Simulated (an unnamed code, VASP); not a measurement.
# TiS2 in two plane-wave programs

Aim: how closely do two programs agree when they are given the same cell, functional and k mesh? The cell is taken from a series of runs on this material, whose earlier steps may have relaxed, scaled, displaced or heated it; both programs get it as it stands.

Method: plane waves, with VASP 6.6.1 beside it; LDA, in the unnamed code.

**1. Starting point**

The cell holds 3 atoms: 1 Ti and 2 S. Its edges and angles: a = 3.320 Å, b = 3.395 Å, c = 29.504 Å, α = 90.0°, β = 90.0°, γ = 119.3°. Vacuum lies along c.

Coordinates:

```xyz
3
Lattice="3.3201 0.0000 0.0000 -1.6600 2.9615 0.0000 0.0000 0.0000 29.5040" Properties=species:S:1:pos:R:3
Ti    0.0000    0.0000   10.0000
S     0.0000    1.9630   11.3938
S     1.6600    0.9985    8.6062
```

**2. VASP: zone-centre phonons, LDA**

Second derivatives magnify differences that forces hide, and they need a tight electronic threshold.

Lines of VASP's logs that name or quote its potential files are left out.

Contents of INCAR:

```
SYSTEM = TiS2
PREC = Accurate
ENCUT = 500
EDIFF = 1E-08
NELM = 120
ISMEAR = 1
SIGMA = 0.2
LREAL = .FALSE.
ALGO = Normal
GGA = CA
NBANDS = 18
LASPH = .TRUE.
LORBIT = 11
LWAVE = .FALSE.
LCHARG = .FALSE.
ISIF = 2
LDIPOL = .TRUE.
IDIPOL = 3
DIPOL = 0.5 0.5 0.339
LVHAR = .TRUE.
IBRION = 8
GGA_COMPAT = .FALSE.
NELMDL = -8
KPAR = 2
```

Contents of POSCAR:

```
TiS2
1.0
    3.3200996716      0.0000000000      0.0000000000
   -1.6600498358      2.9615493784      0.0000000000
    0.0000000000      0.0000000000     29.5040000000
Ti S
1 2
Direct
    0.0000000000      0.0000000000      0.3389370933
    0.3314190242      0.6628380484      0.3861781789
    0.6685809758      0.3371619516      0.2916960077
```

Contents of KPOINTS:

```
Automatic mesh
0
Gamma
15 15 1
0 0 0
```

PAW data sets: Ti_sv and S (LDA family, release 64).

Started as:

```sh
$ mpirun -np 2 vasp_std
```

Numbers of over 12 decimals in the logs are rounded to 6 here.

The program printed:

```text
[banner, memory and clock lines left out]
running    2 mpi-ranks, on    1 nodes
 distrk:  each k-point on    1 cores,    2 groups
 distr:  one band on    1 cores,    1 groups

 POSCAR found type information on POSCAR TiS
 POSCAR found :  2 types and       3 ions
 LDA part: xc-table for (Slater(with rela. corr.)+CA(PZ))
 , standard interpolation
 POSCAR, INCAR and KPOINTS ok, starting setup
 FFT: planning ... GRIDC
 FFT: planning ... GRID_SOFT
 FFT: planning ... GRID
 WAVECAR not read
 entering main loop
       N       E                     dE             d eps       ncg     rms          rms(c)
DAV:   1     0.172995975846E+03    0.17300E+03   -0.10554E+04  2816   0.978E+02
DAV:   2     0.110815355292E+01   -0.17189E+03   -0.16772E+03  3090   0.243E+02
DAV:   3    -0.242441530471E+02   -0.25352E+02   -0.25273E+02  3872   0.872E+01
DAV:   4    -0.253618907310E+02   -0.11177E+01   -0.11156E+01  3248   0.180E+01
DAV:   5    -0.254420337789E+02   -0.80143E-01   -0.80129E-01  3556   0.371E+00
DAV:   6    -0.254429525339E+02   -0.91875E-03   -0.91873E-03  3350   0.481E-01
DAV:   7    -0.254429854894E+02   -0.32955E-04   -0.32956E-04  3542   0.762E-02
DAV:   8    -0.254429857831E+02   -0.29378E-06   -0.29395E-06  3392   0.845E-03    0.148E+01
DAV:   9    -0.227891974807E+02    0.26538E+01   -0.27844E+01  3020   0.463E+01    0.104E+01
DAV:  10    -0.222286127658E+02    0.56058E+00   -0.16349E+01  3028   0.319E+01    0.616E+00
DAV:  11    -0.219101251638E+02    0.31849E+00   -0.40178E+00  2528   0.168E+01    0.281E+00
DAV:  12    -0.218242927108E+02    0.85832E-01   -0.42724E-01  2678   0.557E+00    0.852E-01
DAV:  13    -0.218196450752E+02    0.46476E-02   -0.22097E-02  2962   0.113E+00    0.552E-01
DAV:  14    -0.218214990295E+02   -0.18540E-02   -0.92121E-03  2654   0.609E-01    0.461E-01
[...]
DAV:  26    -0.218188062148E+02   -0.17465E-05   -0.39370E-08  2760   0.140E-03    0.366E-04
DAV:  27    -0.218188093394E+02   -0.31246E-05   -0.10526E-07  2516   0.120E-03    0.674E-04
DAV:  28    -0.218188097258E+02   -0.38634E-06   -0.84354E-09  2434   0.662E-04    0.351E-04
DAV:  29    -0.218188099384E+02   -0.21262E-06   -0.10828E-09  1798   0.229E-04    0.223E-04
DAV:  30    -0.218188100900E+02   -0.15158E-06   -0.53510E-09  1942   0.476E-04    0.130E-04
DAV:  31    -0.218188101076E+02   -0.17579E-07   -0.16035E-10  1530   0.164E-04    0.101E-04
DAV:  32    -0.218188101201E+02   -0.12514E-07    0.65725E-11  1444   0.695E-05    0.466E-05
DAV:  33    -0.218188101247E+02   -0.46634E-08    0.13739E-10  1508   0.659E-05
   1 F= -.21818810E+02 E0= -.21819707E+02  d E =0.269043E-02
 Linear response reoptimize wavefunctions to high precision
DAV:   1    -0.218188101256E+02   -0.90859E-09    0.23511E-10  1660   0.269E-05
DAV:   2    -0.218188101257E+02   -0.18190E-10    0.24135E-10  1516   0.876E-06
 Linear response DOF=           6
 Linear response progress:
  Degree of freedom:   1/  6
       N       E                     dE             d eps       ncg     rms          rms(c)
RMM:   1    -0.686835878709E+00   -0.68684E+00    0.15484E+01  2322   0.127E+02
RMM:   2    -0.662723181673E+00    0.24113E-01   -0.28296E-01  3925   0.443E+00    0.246E-01
RMM:   3    -0.660489828218E+00    0.22334E-02   -0.23440E-02  4598   0.994E-01    0.127E-01
RMM:   4    -0.660451870922E+00    0.37957E-04   -0.14927E-02  5306   0.493E-01    0.339E-02
RMM:   5    -0.661578890087E+00   -0.11270E-02   -0.14589E-03  5602   0.188E-01    0.187E-02
RMM:   6    -0.662158158805E+00   -0.57927E-03   -0.36092E-04  5357   0.855E-02    0.122E-02
RMM:   7    -0.662333976600E+00   -0.17582E-03   -0.10299E-04  5286   0.469E-02    0.354E-03
RMM:   8    -0.662409526749E+00   -0.75550E-04   -0.42938E-05  5822   0.241E-02    0.107E-03
RMM:   9    -0.662395615497E+00    0.13911E-04   -0.27158E-05  6052   0.136E-02    0.634E-04
RMM:  10    -0.662401038091E+00   -0.54226E-05   -0.25848E-05  5983   0.817E-03    0.216E-04
[...]
RMM:   7    -0.774232688105E+00   -0.17236E-03   -0.24803E-04  5653   0.620E-02    0.640E-02
RMM:   8    -0.775489655384E+00   -0.12570E-02   -0.18054E-04  4691   0.670E-02    0.526E-02
RMM:   9    -0.775298818043E+00    0.19084E-03   -0.49438E-05  4917   0.354E-02    0.315E-02
RMM:  10    -0.775229169342E+00    0.69649E-04   -0.31938E-05  5193   0.224E-02    0.194E-02
RMM:  11    -0.775128188125E+00    0.10098E-03   -0.62886E-05  5408   0.326E-02    0.197E-02
RMM:  12    -0.775198806064E+00   -0.70618E-04   -0.28173E-05  5413   0.132E-02    0.170E-02
RMM:  13    -0.775465185938E+00   -0.26638E-03   -0.13562E-05  4886   0.181E-02    0.254E-03
RMM:  14    -0.775523178709E+00   -0.57993E-04   -0.90386E-06  5236   0.815E-03    0.258E-03
RMM:  15    -0.775510135902E+00    0.13043E-04   -0.84008E-06  5049   0.610E-03    0.926E-04
RMM:  16    -0.775508905531E+00    0.12304E-05   -0.69895E-06  5333   0.414E-03    0.158E-03
RMM:  17    -0.775473947694E+00    0.34958E-04   -0.61224E-06  5187   0.397E-03    0.257E-04
RMM:  18    -0.775467670970E+00    0.62767E-05   -0.68096E-06  5804   0.280E-03    0.289E-04
RMM:  19    -0.775466286166E+00    0.13848E-05   -0.60235E-06  5466   0.223E-03    0.458E-04
RMM:  20    -0.775466868050E+00   -0.58188E-06   -0.53293E-06  5705   0.180E-03    0.381E-04
[...]
RMM:  30    -0.775466440111E+00    0.60586E-07   -0.22119E-06  5338   0.470E-04    0.265E-04
RMM:  31    -0.775466457532E+00   -0.17422E-07   -0.28442E-06  5338   0.426E-04    0.274E-04
RMM:  32    -0.775466442385E+00    0.15147E-07   -0.14259E-06  5896   0.393E-04    0.264E-04
 first order change of Fermi-energy   0.17368E+00
 force on displaced ion       1 direction 3 :   0.000   0.499 -35.693
 Linear response progress:
  Degree of freedom:   4/  6
       N       E                     dE             d eps       ncg     rms          rms(c)
RMM:   1    -0.113370794850E+00   -0.11337E+00   -0.17198E-01 10024   0.199E+00
RMM:   2    -0.962236576440E-01    0.17147E-01   -0.11777E-02  7965   0.652E-01    0.115E-01
RMM:   3    -0.967773031794E-01   -0.55365E-03   -0.13760E-03  8739   0.213E-01    0.530E-02
RMM:   4    -0.971998089201E-01   -0.42251E-03   -0.54891E-04  9755   0.998E-02    0.205E-02
RMM:   5    -0.973555893519E-01   -0.15578E-03   -0.11372E-04 10278   0.456E-02    0.979E-03
RMM:   6    -0.973329721657E-01    0.22617E-04   -0.25990E-05  9641   0.227E-02    0.657E-03
RMM:   7    -0.973335719769E-01   -0.59981E-06   -0.12797E-05  9672   0.122E-02    0.209E-03
RMM:   8    -0.973433419128E-01   -0.97699E-05   -0.14017E-05 10796   0.566E-03    0.107E-03
RMM:   9    -0.973446262747E-01   -0.12844E-05    0.59307E-06 10693   0.281E-03    0.495E-04
RMM:  10    -0.973451004742E-01   -0.47420E-06   -0.48215E-06 10769   0.153E-03    0.112E-04
RMM:  11    -0.973443617198E-01    0.73875E-06    0.11213E-06 10943   0.861E-04    0.777E-05
RMM:  12    -0.973444503241E-01   -0.88604E-07   -0.43980E-06 10935   0.484E-04    0.471E-05
RMM:  13    -0.973443325899E-01    0.11773E-06    0.19547E-07 11094   0.282E-04    0.284E-05
RMM:  14    -0.973443489483E-01   -0.16358E-07   -0.14210E-06 10885   0.173E-04    0.726E-06
RMM:  15    -0.973443844976E-01   -0.35549E-07   -0.10673E-08 11119   0.109E-04    0.774E-06
RMM:  16    -0.973444065474E-01   -0.22050E-07   -0.26870E-07 10985   0.754E-05    0.248E-06
RMM:  17    -0.973444113718E-01   -0.48243E-08    0.26729E-08 11014   0.553E-05    0.153E-06
 first order change of Fermi-energy  -0.17257E-02
 force on displaced ion       2 direction 1 :  -4.320   0.011  -0.001
 Linear response progress:
  Degree of freedom:   5/  6
       N       E                     dE             d eps       ncg     rms          rms(c)
RMM:   1    -0.114666362743E+00   -0.11467E+00   -0.17260E-01  5710   0.200E+00
RMM:   2    -0.972880970523E-01    0.17378E-01   -0.11946E-02  4544   0.650E-01    0.117E-01
RMM:   3    -0.978391153008E-01   -0.55102E-03   -0.13651E-03  4921   0.213E-01    0.537E-02
RMM:   4    -0.982582520210E-01   -0.41914E-03   -0.56650E-04  5266   0.106E-01    0.253E-02
RMM:   5    -0.983735988437E-01   -0.11535E-03   -0.12005E-04  5242   0.615E-02    0.199E-02
RMM:   6    -0.984236705178E-01   -0.50072E-04   -0.29770E-05  5231   0.339E-02    0.701E-03
RMM:   7    -0.983996712545E-01    0.23999E-04   -0.10535E-05  5923   0.169E-02    0.260E-03
RMM:   8    -0.984067769909E-01   -0.71057E-05   -0.57060E-05  6124   0.749E-03    0.773E-04
RMM:   9    -0.984102619713E-01   -0.34850E-05    0.12832E-05  6148   0.361E-03    0.576E-04
RMM:  10    -0.984115670117E-01   -0.13050E-05   -0.10541E-05  6137   0.198E-03    0.182E-04
RMM:  11    -0.984110351481E-01    0.53186E-06    0.44115E-06  6277   0.112E-03    0.796E-05
RMM:  12    -0.984108320165E-01    0.20313E-06   -0.59970E-06  6247   0.641E-04    0.600E-05
RMM:  13    -0.984108287954E-01    0.32212E-08   -0.25408E-07  6280   0.376E-04    0.433E-05
RMM:  14    -0.984107798084E-01    0.48987E-07   -0.15764E-06  6308   0.220E-04    0.187E-05
RMM:  15    -0.984108095028E-01   -0.29694E-07   -0.20858E-07  6235   0.138E-04    0.519E-06
RMM:  16    -0.984108262684E-01   -0.16766E-07   -0.48658E-07  6321   0.919E-05    0.287E-06
RMM:  17    -0.984108594164E-01   -0.33148E-07    0.40195E-08  6022   0.687E-05    0.533E-06
RMM:  18    -0.984108500741E-01    0.93423E-08   -0.76207E-08  6078   0.554E-05    0.366E-06
 first order change of Fermi-energy   0.10551E+00
 force on displaced ion       2 direction 2 :  -0.000  -4.259   0.309
 Linear response progress:
  Degree of freedom:   6/  6
       N       E                     dE             d eps       ncg     rms          rms(c)
RMM:   1    -0.195668928188E+00   -0.19567E+00   -0.35776E-01  5037   0.296E+00
RMM:   2    -0.143741653233E+00    0.51927E-01   -0.30216E-02  4769   0.848E-01    0.289E-01
RMM:   3    -0.140759930364E+00    0.29817E-02   -0.13126E-02  4782   0.493E-01    0.201E-01
RMM:   4    -0.139664932510E+00    0.10950E-02   -0.18309E-03  4434   0.290E-01    0.726E-02
RMM:   5    -0.139850395977E+00   -0.18546E-03   -0.64629E-04  4705   0.171E-01    0.729E-02
RMM:   6    -0.139958504025E+00   -0.10811E-03   -0.33373E-04  5005   0.110E-01    0.359E-02
RMM:   7    -0.140124144421E+00   -0.16564E-03   -0.12243E-04  5759   0.588E-02    0.141E-02
RMM:   8    -0.140215484948E+00   -0.91341E-04   -0.33539E-05  5851   0.295E-02    0.451E-03
RMM:   9    -0.140268352071E+00   -0.52867E-04   -0.21925E-05  5903   0.146E-02    0.284E-03
RMM:  10    -0.140309670408E+00   -0.41318E-04   -0.16472E-05  5680   0.786E-03    0.157E-03
RMM:  11    -0.140337520280E+00   -0.27850E-04   -0.15605E-05  5494   0.474E-03    0.510E-04
RMM:  12    -0.140360724043E+00   -0.23204E-04   -0.10161E-05  5500   0.323E-03    0.416E-04
RMM:  13    -0.140364648179E+00   -0.39241E-05   -0.83696E-06  5803   0.202E-03    0.250E-04
RMM:  14    -0.140366502855E+00   -0.18547E-05   -0.64330E-06  5959   0.113E-03    0.149E-04
[...]
RMM:  29    -0.140360524625E+00   -0.27383E-07    0.20617E-07  5108   0.355E-05    0.472E-07
RMM:  30    -0.140360525777E+00   -0.11523E-08   -0.17261E-07  4521   0.348E-05    0.643E-07
RMM:  31    -0.140360530019E+00   -0.42411E-08    0.42696E-07  4316   0.347E-05    0.497E-07
RMM:  32    -0.140360531361E+00   -0.13425E-08   -0.27951E-07  4143   0.348E-05    0.510E-07
RMM:  33    -0.140360532603E+00   -0.12421E-08    0.37072E-07  4158   0.348E-05    0.467E-07
RMM:  34    -0.140360532859E+00   -0.25581E-09   -0.25989E-07  3912   0.346E-05    0.296E-07
RMM:  35    -0.140360532868E+00   -0.93731E-11    0.24830E-07  3921   0.347E-05    0.213E-07
RMM:  36    -0.140360533665E+00   -0.79708E-09   -0.99935E-08  3972   0.348E-05    0.206E-07
 first order change of Fermi-energy  -0.56517E+00
 force on displaced ion       2 direction 3 :   0.000   0.379  -4.605
 Linear response finished
```

OUTCAR, selected parts (step 2):

```text
ion  position               nearest neighbor table
   1  0.000  0.000  0.339-   3 2.39   3 2.39   2 2.39   2 2.39   3 2.41   2 2.41
   2  0.331  0.663  0.386-   1 2.39   1 2.39   1 2.41
   3  0.669  0.337  0.292-   1 2.39   1 2.39   1 2.41

  LATTYP: Found a base centered orthorhombic cell.
 ALAT       =     3.3200996716
 B/A-ratio  =     1.7840123318
 C/A-ratio  =     8.8864802019

 Subroutine GETGRP returns: Found  4 space group operations
 (whereof  2 operations were pure point group operations)

The static configuration has the point symmetry C_1h.
 The point group associated with its full space group is C_2h.

 Found     64 irreducible k-points:

   k-points           NKPTS =     64   k-points in BZ     NKDIM =     64   number of bands    NBANDS=     18

   dimension x,y,z NGX =    24 NGY =   28 NGZ =  216
   dimension x,y,z NGXF=    48 NGYF=   56 NGZF=  432

   ENCUT  =  500.0 eV  36.75 Ry    6.06 a.u.   6.05  6.19 53.79*2*pi/ulx,y,z

   NELECT =      24.0000    total number of electrons

 k-points in reciprocal lattice and weights: Automatic mesh
   0.00000000  0.00000000  0.00000000       0.004
   0.06666667  0.00000000  0.00000000       0.018
   0.13333333  0.00000000  0.00000000       0.018
   0.20000000 -0.00000000  0.00000000       0.018
   0.26666667  0.00000000  0.00000000       0.018
   0.33333333  0.00000000  0.00000000       0.018
   0.40000000  0.00000000  0.00000000       0.018
   0.46666667  0.00000000  0.00000000       0.018
   0.00000000  0.06666667  0.00000000       0.009
[...]
0.00000000  0.46666667  0.00000000       0.009
   0.06666667  0.46666667  0.00000000       0.009

 dipolmoment           0.000000      0.000000      0.000000 electrons x Angstroem

 average (electrostatic) potential at core
       1 -85.2780       2 -95.2879       3 -95.2879

  Total       -0.2680547     -1.4364601      0.0185973      0.0000000     -0.0021035      0.0000000
  in kB       -1.4804133     -7.9332870      0.1027095      0.0000000     -0.0116173      0.0000000
  external PRESSURE =      -3.1036636 kB  Pullay stress =       0.0000000 kB

  energy-cutoff  :      500.00
  volume of cell :      290.10
      direct lattice vectors                 reciprocal lattice vectors
     3.320099672  0.000000000  0.000000000     0.301195777  0.168830546  0.000000000
    -1.660049836  2.961549378  0.000000000     0.000000000  0.337661093  0.000000000
     0.000000000  0.000000000 29.504000000     0.000000000  0.000000000  0.033893709

 POSITION                                       TOTAL-FORCE (eV/Angst)
 -----------------------------------------------------------------------------------
      0.00000      0.00000     10.00000         0.000000      0.000000      0.000000
      0.00000      1.96303     11.39380        -0.000000     -0.000729      0.016131
      1.66005      0.99852      8.60620        -0.000000      0.000729     -0.016131
 -----------------------------------------------------------------------------------
    total drift:                               -0.000000     -0.000000      0.000031

 Eigenvectors and eigenvalues of the dynamical matrix
 ----------------------------------------------------

   1 f  =   14.141719 THz    88.855044 2PiTHz  471.716985 cm-1    58.485426 meV
             X         Y         Z           dx          dy          dz
      0.000000  0.000000 10.000000     0.000000   -0.022123    0.962673
      0.000000  1.963028 11.393801     0.000000    0.013344   -0.190283
      1.660050  0.998522  8.606199    -0.000000    0.013344   -0.190283

   2 f  =    9.851238 THz    61.897151 2PiTHz  328.601914 cm-1    40.741427 meV
             X         Y         Z           dx          dy          dz
      0.000000  0.000000 10.000000     0.000000   -0.000000    0.000000
      0.000000  1.963028 11.393801     0.000000    0.037012   -0.706137
      1.660050  0.998522  8.606199    -0.000000   -0.037012    0.706137

   3 f  =    7.427952 THz    46.671201 2PiTHz  247.769821 cm-1    30.719529 meV
             X         Y         Z           dx          dy          dz
      0.000000  0.000000 10.000000     0.000000    0.000000   -0.000000
      0.000000  1.963028 11.393801     0.707107   -0.000000   -0.000000
      1.660050  0.998522  8.606199    -0.707107    0.000000    0.000000

   4 f  =    7.310283 THz    45.931865 2PiTHz  243.844806 cm-1    30.232889 meV
             X         Y         Z           dx          dy          dz
      0.000000  0.000000 10.000000     0.000000    0.000000    0.000000
      0.000000  1.963028 11.393801    -0.000000   -0.706137   -0.037012
      1.660050  0.998522  8.606199     0.000000    0.706137    0.037012

   5 f  =    5.150600 THz    32.362175 2PiTHz  171.805528 cm-1    21.301161 meV
             X         Y         Z           dx          dy          dz
      0.000000  0.000000 10.000000     0.000000    0.754846    0.040600
      0.000000  1.963028 11.393801    -0.000000   -0.462150    0.026410
      1.660050  0.998522  8.606199    -0.000000   -0.462150    0.026410

   6 f  =    5.020906 THz    31.547280 2PiTHz  167.479381 cm-1    20.764787 meV
             X         Y         Z           dx          dy          dz
      0.000000  0.000000 10.000000     0.759114   -0.000000   -0.000000
      0.000000  1.963028 11.393801    -0.460296    0.000000    0.000000
      1.660050  0.998522  8.606199    -0.460296    0.000000   -0.000000

   7 f/i=    0.005143 THz     0.032312 2PiTHz    0.171538 cm-1     0.021268 meV
             X         Y         Z           dx          dy          dz
      0.000000  0.000000 10.000000    -0.000000   -0.654553   -0.000335
      0.000000  1.963028 11.393801    -0.000000   -0.534584   -0.000284
      1.660050  0.998522  8.606199    -0.000000   -0.534584   -0.000284

   8 f/i=    0.018831 THz     0.118321 2PiTHz    0.628144 cm-1     0.077880 meV
             X         Y         Z           dx          dy          dz
      0.000000  0.000000 10.000000     0.650957   -0.000000   -0.000000
      0.000000  1.963028 11.393801     0.536775   -0.000000   -0.000000
      1.660050  0.998522  8.606199     0.536775   -0.000000   -0.000000

   9 f/i=    6.674074 THz    41.934445 2PiTHz  222.623155 cm-1    27.601741 meV
             X         Y         Z           dx          dy          dz
      0.000000  0.000000 10.000000    -0.000000   -0.035754    0.267605
      0.000000  1.963028 11.393801    -0.000000    0.021444    0.680511
      1.660050  0.998522  8.606199    -0.000000    0.021444    0.680511

 ELASTIC MODULI CONTR FROM IONIC RELAXATION (kBar)
 Direction    XX          YY          ZZ          XY          YZ          ZX
 --------------------------------------------------------------------------------
 XX        -105.3597    -78.3943   -164.8452     -0.0000     49.4636      0.0000
 YY         -78.3943    -94.4155   -158.3683      0.0000    -35.1913     -0.0000
 ZZ        -164.8452   -158.3683   -293.2605      0.0000      6.1376     -0.0000
 XY          -0.0000      0.0000      0.0000    -17.4247      0.0000     48.2446
 YZ          49.4636    -35.1913      6.1376      0.0000   -166.8634     -0.0000
 ZX           0.0000     -0.0000     -0.0000     48.2446     -0.0000   -133.5768
 --------------------------------------------------------------------------------

 vacuum level on the upper side and lower side of the slab         2.214         2.214
```

This run has no spin polarisation, so a moment on Ti, if there is one, isn't seen. Energies printed during the response cycles are not total energies of the cell.

**Rerun: the dipole correction in a response run**

The input of VASP's phonon run in step 2 combines linear response (IBRION = 8) with the dipole correction (LDIPOL). VASP doesn't warn of that, but in this version the combination can spoil the modes that move atoms along the normal. The modes show it: a free slab can be moved in any direction at no cost, so three of them must be zero, yet only two lie within 10 cm⁻¹ of zero.

The rerun leaves the dipole correction out. Changes to INCAR:

```diff
-LDIPOL = .TRUE.
-IDIPOL = 3
-DIPOL = 0.5 0.5 0.339
-LVHAR = .TRUE.
-KPAR = 2
+KPAR = 8
```

KPAR shares the k points among the ranks. Before and after:

| run | LDIPOL |
| --- | --- |
| first run | on |
| rerun | off |
| finite displacements | on |

The modes in cm⁻¹, with imaginary ones negative and each column sorted, so that a row need not be the same vibration throughout:

| no. | first run | rerun | finite displacements |
| --- | --- | --- | --- |
| 1 | -222.6 | -0.4 | -0.3 |
| 2 | -0.6 | -0.4 | -0.3 |
| 3 | -0.2 | 0.0 | -0.1 |
| 4 | 167.5 | 167.2 | 166.3 |
| 5 | 171.8 | 170.4 | 169.7 |
| 6 | 243.8 | 243.8 | 244.0 |
| 7 | 247.8 | 247.8 | 247.7 |
| 8 | 328.6 | 328.4 | 328.4 |
| 9 | 471.7 | 376.8 | 377.4 |

Finite displacements (IBRION = 6) are an independent check, and do work with the dipole correction. Row by row, the rerun and that check differ by at most 1.0 cm⁻¹. Differences are taken before rounding. The first run was on 2 MPI ranks of AMD EPYC 9R45 (Zen 5), shared host. The new runs used another build of VASP 6.6.1, on 8 MPI ranks of AMD EPYC (Zen 3) in a virtual machine, shared host.

Row by row, the first run and the rerun differ most at no. 1 (-222.6 against -0.4 cm⁻¹) and no. 9 (471.7 against 376.8 cm⁻¹). These values supersede the first ones. Other numbers and conclusions above still rest on the first settings, and may be off too.

(Continued in part 2 of 2.)

[Lines on the potential files, build, host, timing and source positions are cut from VASP's logs without a mark.]

[Logs are printed without paths, hosts, clocks, repeated set-up lines and the standing remarks that a program may print on its own settings, such as how far it seeks lower states.]

[Hosts, paths, dates, database ids (printed as entryN), source tags and the programs' standing remarks are cut or masked in the printed files.]

[VASP runs that did not converge can be left out without a line of their own.]
